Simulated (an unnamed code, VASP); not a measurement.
**Nb8P8HO40 (H turning about O) in two plane-wave programs**

One calculation is typed for both programs; each brings its own data sets. How far apart do they land? The cell is taken from a series of runs on this material, whose earlier steps may have relaxed, scaled, displaced or heated it; both programs get it as it stands.

Program: the unnamed code. Level of theory: plane waves, with VASP 6.6.1 beside it; HSE06. Results are calculated unless marked as measured.

**1. The starting structure**

The cell holds 57 atoms: 8 Nb, 8 P, 40 O and 1 H. Cell: a = 9.120 Å, b = 9.120 Å, c = 8.144 Å, α = 90.0°, β = 90.0°, γ = 90.0°. It derives from NbPO5 (NbPO5 (P4/n)). Nearest the centre at fractional (0.754, 0.803, 0.512): O40 at 0.89 Å, Nb4 at 1.32 Å, H57 at 1.48 Å, O22 at 2.09 Å, O26 at 2.13 Å, O28 at 2.65 Å, O24 at 2.67 Å, Nb8 at 3.10 Å. The cell carries charge +1.

**2. VASP: single point, HSE06**

A single point takes one fixed geometry, so differences don't come from the geometry; what else differs is listed under the comparison.

Lines of VASP's logs that name or quote its potential files are left out.

The run reads the wave functions of an earlier VASP run, which isn't shown here.

INCAR

```
SYSTEM = Nb8P8HO40
PREC = Accurate
ENCUT = 520
EDIFF = 1E-06
NELM = 100
ISMEAR = 0
SIGMA = 0.01
LREAL = Auto
ALGO = Normal
LHFCALC = .TRUE.
AEXX = 0.25
GGA = PE
HFSCREEN = 0.208
LASPH = .TRUE.
NELECT = 384
NBANDS = 231
PRECFOCK = Fast
LORBIT = 11
LWAVE = .FALSE.
LCHARG = .FALSE.
ISIF = 2
ISYM = 0
```

POSCAR

```
Nb8P8HO40
1.0
    6.4484897005      6.4484897005      0.0000000000
   -6.4484897005      6.4484897005      0.0000000000
    0.0000000000      0.0000000000      8.1441804469
Nb P O H
8 8 40 1
Direct
    0.2494538540      0.7502903135      0.1080502842
    0.7492991553      0.2502060355      0.1087473986
    0.2472930648      0.2496847718      0.3893437931
    0.7464957688      0.7494253135      0.3620240600
    0.2463533544      0.7491045918      0.6100279269
    0.7466480487      0.2496543755      0.6090290409
    0.2496111871      0.2501268597      0.8885879859
    0.7475307605      0.7499859409      0.8886699206
    0.0005289541      0.4982319899      0.2441074088
    0.4974109529      0.0010277711      0.2477268501
    0.0008239913      0.0022450210      0.2453232967
    0.4969621994      0.4988278770      0.2496762833
    0.9970107261      0.4988000689      0.7502296723
    0.4960846785      0.0008398941      0.7460864569
    0.9958901608      0.0000506938      0.7535121719
    0.4970551803      0.4992454797      0.7465676590
    0.2458141456      0.7504805568      0.3931179568
    0.7503947473      0.2496583460      0.3920386953
    0.2479025919      0.2496195607      0.1054580932
    0.7435887091      0.7489784821      0.1113202569
    0.3966684903      0.4065378172      0.3589767941
    0.8949127416      0.9047679160      0.3462424676
    0.0981462344      0.0926539832      0.3608070911
    0.5994279131      0.5956515070      0.3589162011
    0.0912957061      0.3987943031      0.3566427658
    0.5916386800      0.8965563040      0.3561559322
    0.4037985583      0.1008008641      0.3562490406
    0.9028766742      0.6022239537      0.3470111855
    0.1023508900      0.5928434520      0.1380297399
    0.6019811465      0.0923740325      0.1418283877
    0.3994999817      0.9055204816      0.1384743327
    0.8993190824      0.4055318638      0.1354132746
    0.4067350097      0.6023555349      0.1416348453
    0.9082375901      0.1039632507      0.1374229983
    0.0956792841      0.9008410768      0.1391756657
    0.5940650552      0.4003027101      0.1433879728
    0.2488458502      0.7497474038      0.8910666982
    0.7449121927      0.2501151823      0.8920172184
    0.2490773143      0.2502703289      0.6060929282
    0.7827688785      0.7567243294      0.6022857488
    0.3971414779      0.4088809244      0.8592800061
    0.8927100165      0.9090197879      0.8657575018
    0.1044667891      0.0891644074      0.8556808092
    0.6035260758      0.5947897146      0.8492350455
    0.0905463357      0.3967132035      0.8569685745
    0.5915344016      0.8934162834      0.8474104283
    0.4082561440      0.1024634895      0.8592647316
    0.9052430116      0.6042441072      0.8587484690
    0.0971980564      0.5922378605      0.6400878435
    0.5979863664      0.0920237605      0.6364726332
    0.3893107603      0.9100988940      0.6405497359
    0.8926822747      0.4082229114      0.6428809622
    0.4038796031      0.6026130950      0.6401101784
    0.9027541050      0.1017940048      0.6460711060
    0.0762471189      0.8888372641      0.6425466024
    0.5884299512      0.3970221625      0.6379767497
    0.8895535997      0.7793762134      0.6071156668
```

KPOINTS

```
Automatic mesh
0
Gamma
1 1 1
0.25 0.25 0.25
```

PAW data sets: Nb_sv, P, O and H (PBE family, release 64).

Run with:

```bash
> export OMP_NUM_THREADS=3
> mpirun -np 1 vasp_std
```

Numbers of over 12 decimals in the logs are rounded to 6 here.

The program printed:

```text
[banner, memory and clock lines left out]
running    1 mpi-ranks, on    1 nodes
[...]
Offloading initialized ...    1 GPUs detected
[...]
LDA part: xc-table for (Slater+PW92), standard interpolation
|                                                                             |
|           W    W    AA    RRRRR   N    N  II  N    N   GGGG   !!!           |
|           W    W   A  A   R    R  NN   N  II  NN   N  G    G  !!!           |
|           W    W  A    A  R    R  N N  N  II  N N  N  G       !!!           |
|           W WW W  AAAAAA  RRRRR   N  N N  II  N  N N  G  GGG   !            |
|           WW  WW  A    A  R   R   N   NN  II  N   NN  G    G                |
|           W    W  A    A  R    R  N    N  II  N    N   GGGG   !!!           |
|                                                                             |
|     Your generating k-point grid is not commensurate with the symmetry      |
|     of the lattice. This can cause slow convergence with respect to         |
|     k-points for HF-type calculations.                                      |
[...]
|      ) and/or shift your grid to Gamma (G) (e.g. required for               |
|        hexagonal, fcc, and fcc-orthorhombic lattices).                      |
|      ) and/or set KBLOWUP = .FALSE.                                         |
|                                                                             |

 found WAVECAR, reading the header
 POSCAR, INCAR and KPOINTS ok, starting setup
[...]
reading WAVECAR
 the WAVECAR file was read successfully
 initial charge from wavefunction
 entering main loop
       N       E                     dE             d eps       ncg     rms          rms(c)
DAV:   1    -0.583362125910E+03   -0.58336E+03   -0.10932E+01  2480   0.123E+01    0.799E+00
DAV:   2    -0.582838844604E+03    0.52328E+00   -0.16909E+00  2368   0.506E+00    0.561E+00
DAV:   3    -0.582829342460E+03    0.95021E-02   -0.31783E-01  2608   0.192E+00    0.374E+00
DAV:   4    -0.582810920491E+03    0.18422E-01   -0.94699E-02  2192   0.933E-01    0.208E+00
[...]
DAV:  12    -0.582809106158E+03   -0.16490E-05   -0.10169E-06  1104   0.450E-03    0.172E-02
DAV:  13    -0.582809107320E+03   -0.11622E-05   -0.69792E-07  1104   0.378E-03    0.964E-03
DAV:  14    -0.582809108034E+03   -0.71389E-06   -0.39883E-07  1104   0.304E-03
   1 F= -.58280911E+03 E0= -.58280911E+03  d E =-.155524E-66
```

From OUTCAR (step 2):

```text
  Total      -27.0583852    -27.0999853    -27.6704291     -0.5175904     -0.1297819     -0.3121297
  in kB      -64.0057591    -64.1041630    -65.4535297     -1.2243438     -0.3069951     -0.7383329
  external PRESSURE =     -64.5211506 kB  Pullay stress =       0.0000000 kB

 POSITION                                       TOTAL-FORCE (eV/Angst)
 -----------------------------------------------------------------------------------
     -3.22964      6.44684      0.87998        -0.000517     -0.011795     -0.610894
      3.21840      6.44530      0.88566        -0.011706     -0.011358     -0.620049
     -0.01542      3.20476      3.17089         0.000949      0.016601      0.625240
     -0.01889      9.64643      2.94839        -0.011624     -0.013651     -0.063550
     -3.24199      6.41920      4.96818         0.036097      0.009567     -0.614081
      3.20486      6.42465      4.96004        -0.001784      0.013701     -0.604983
     -0.00333      3.22256      7.23682        -0.004723      0.002767      0.626213
     -0.01583      9.65672      7.23749        -0.026299     -0.051668      0.469009
     -3.20943      3.21625      1.98805         0.030758     -0.012583     -0.096627
      3.20092      3.21418      2.01753        -0.046645     -0.000659     -0.107042
     -0.00916      0.01979      1.99796         0.000305      0.010546     -0.003462
     -0.01203      6.42134      2.03341        -0.003947     -0.048505     -0.012887
      3.21271      9.64572      6.11001         0.062296      0.001456     -0.078304
      3.19358      3.20441      6.07626        -0.025468     -0.000241     -0.072516
[...]
-----------------------------------------------------------------------------------
    total drift:                               -0.003156     -0.007791     -0.033368

  FREE ENERGIE OF THE ION-ELECTRON SYSTEM (eV)
  ---------------------------------------------------
  free  energy   TOTEN  =      -582.8091080337 eV

  energy  without entropy=     -582.8091080337  energy(sigma->0) =     -582.80910803

[... 2 further parts left out ...]
```

The run ends at a pressure of -6.45 GPa, with forces up to 0.70 eV/Å.

**Correction: VASP summed other k points than those typed**

The log of VASP's single point in step 2 has this warning:

```text
 -----------------------------------------------------------------------------
|                                                                             |
|           W    W    AA    RRRRR   N    N  II  N    N   GGGG   !!!           |
|           W    W   A  A   R    R  NN   N  II  NN   N  G    G  !!!           |
|           W    W  A    A  R    R  N N  N  II  N N  N  G       !!!           |
|           W WW W  AAAAAA  RRRRR   N  N N  II  N  N N  G  GGG   !            |
|           WW  WW  A    A  R   R   N   NN  II  N   NN  G    G                |
|           W    W  A    A  R    R  N    N  II  N    N   GGGG   !!!           |
|                                                                             |
|     Your generating k-point grid is not commensurate with the symmetry      |
|     of the lattice. This can cause slow convergence with respect to         |
|     k-points for HF-type calculations.                                      |
|     Suggested SOLUTIONS:                                                    |
|      ) If not already the case, use automatic k-point generation,           |
|      ) and/or shift your grid to Gamma (G) (e.g. required for               |
|        hexagonal, fcc, and fcc-orthorhombic lattices).                      |
|      ) and/or set KBLOWUP = .FALSE.                                         |
|                                                                             |
 -----------------------------------------------------------------------------
```

KPOINTS asks for a 1×1×1 mesh shifted by a quarter step, which is 1 point. The lattice's rotations don't map that mesh onto itself, and even with ISYM = 0 VASP adds its images, so it ran on 4 points. The two programs therefore didn't have the same mesh.

The rerun sets ISYM = -1, which keeps the points as typed. It starts from fresh semilocal orbitals, as the first run did. Changes to INCAR:

```diff
-ISYM = 0
+ISYM = -1
```

VASP rounds the bands to 256 for these ranks. Started by `mpirun -np 32 vasp_std`, it ends with:

```text
DAV:  12    -0.583471147545E+03   -0.18447E-05   -0.68299E-07   384   0.350E-03    0.160E-02
DAV:  13    -0.583471148779E+03   -0.12334E-05   -0.47576E-07   352   0.278E-03    0.880E-03
DAV:  14    -0.583471149543E+03   -0.76403E-06   -0.23334E-07   352   0.220E-03
   1 F= -.58347115E+03 E0= -.58347115E+03  d E =-.139883E-16
```

The runs of the test:

| run | k points | energy (eV) | pressure (GPa) | largest force (eV/Å) |
| --- | --- | --- | --- | --- |
| first run | 4 | -582.8091 | -6.45 | 0.696 |
| rerun | 1 | -583.4711 | -6.69 | 0.665 |

The warning on the mesh is gone from the rerun's log. The first run was on 1 × NVIDIA H100 80GB HBM3 (shared with other runs) with 1 MPI rank × 3 threads of AMD EPYC 7R13 (Zen 3), shared host. The rerun used another build of VASP 6.6.1, on 32 MPI ranks of AMD EPYC (Zen 3) in a virtual machine, shared host.

The energy goes from -582.8091 to -583.4711 eV and the largest force goes from 0.696 to 0.665 eV/Å (-4.5 %). Single force components change by up to 0.045 eV/Å. The rerun's values are the ones to compare with the unnamed code's, although the first run had more k points.

(Continued in part 2 of 2.)

[Lines on the potential files, build, host, timing and source positions are cut from VASP's logs without a mark.]

[Logs are printed without paths, hosts, clocks, repeated set-up lines and the standing remarks that a program may print on its own settings, such as how far it seeks lower states.]

[Hosts, paths, dates, database ids (printed as entryN), source tags and the programs' standing remarks are cut or masked in the printed files.]

[VASP runs that did not converge can be left out without a line of their own.]
